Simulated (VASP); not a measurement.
Here is a VASP 6.6.1 calculation.

Contents of INCAR:

```
SYSTEM = Al5As
PREC = Accurate ; ENCUT = 500
EDIFF = 1E-7 ; ISMEAR = 0
SIGMA = 0.2 ; LREAL = .False.
LASPH = .True. ; NELM = 120
ALGO = Normal ; ISIF = 3
LWAVE = .False. ; LCHARG = .False.
GGA = PE ; IBRION = 2
NSW = 36 ; EDIFFG = -0.08
GGA_COMPAT = .False. ; NELMIN = 4
```

Contents of KPOINTS:

```
Automatic mesh
0
Gamma
  4 4 4
  0 0 0
```

File POSCAR:

```
Al5As
1.0
    0.0000000000      3.6353185200      3.6353185200
    3.6353185200      0.0000000000      3.6353185200
    3.6353185200      3.6353185200      0.0000000000
Al As
5 1
Direct
    0.3760471500      0.8718585400      0.3760471500
    0.3760471500      0.3760471500      0.3760471500
    0.7500000000      0.7500000000      0.7500000000
    0.8718585400      0.3760471500      0.3760471500
    0.3760471500      0.3760471500      0.8718585400
    0.0000000000      0.0000000000      0.0000000000
```

Potentials or basis: VASP PAW PBE potentials, release 64 (Al, As).

Command:

```console
$ cat potpaw_PBE.64/Al/POTCAR potpaw_PBE.64/As/POTCAR > POTCAR
$ mpirun -np 1 vasp_std > vasp.out
```

Task: What does it give for the relaxed volume?

Result: 17.83 Å³/atom.

Task: Predict the space group after relaxing (to 0.1 Å).

Result: F-43m (No. 216).

Task: Estimate the relaxed cell.

Result: a = 5.328 Å, b = 5.328 Å, c = 5.328 Å, α = 60.00°, β = 60.00°, γ = 60.00°.

Forces in eV/Å, atoms in the order of the input:
```
Al  -0.005  0.005 -0.005
Al   0.005  0.005  0.005
Al   0.000  0.000  0.000
Al   0.005 -0.005 -0.005
Al  -0.005 -0.005  0.005
As   0.000  0.000  0.000
```

Caveat: the k points lie up to 0.36 Å⁻¹ apart in the final cell; the highest band isn't always empty, so the run may have too few bands.

Timing: the PBE cell relaxation behind this (6 atoms in its input) needed 34 s of wall time on one MPI rank of Intel Xeon 8481C. The host was shared with other jobs, which can slow a run.

Refining the calculation:

There is a warning in the output of the VASP run above:

```
Your highest band is occupied at some k-points! Unless you are
performing a calculation for an insulator or semiconductor, without
unoccupied bands, you have included TOO FEW BANDS!! Please increase
the parameter NBANDS in file INCAR to ensure that the highest band
is unoccupied at all k-points. It is always recommended to include
a few unoccupied bands to accelerate the convergence of
molecular-dynamics runs (even for insulators or semiconductors),
since the presence of unoccupied bands improves wavefunction
prediction and helps to suppress 'band-crossings'.
```

With 14 bands the highest one wasn't always empty. A run without an empty band can't tell whether further states should be occupied, and if they should, its results are off.

So the calculation was run again with this line in the INCAR, all else as before:

```
NBANDS = 20
```

The warning no longer appears.

|  | first run | second run |
| --- | --- | --- |
| energy per atom, σ → 0 (eV) | -3.6389 | -3.6413 |
| relaxed volume per atom (Å³) | 17.83 | 17.80 |
| relaxed length of the first cell vector (Å) | 5.328 | 5.326 |

With the change the energy per atom falls by 0.0024 eV. As far as this setting goes, the second run's values are the better ones. But the second run ends far from its input cell, whose plane waves it kept, so it should be relaxed again from there. The other settings and the input cell are as before, and weren't tested.

Both runs used VASP 6.6.1, the later one in a build with local bug fixes that don't change this comparison. The second took 46 s on one core of an Intel Xeon Platinum 8375C, on a shared host.
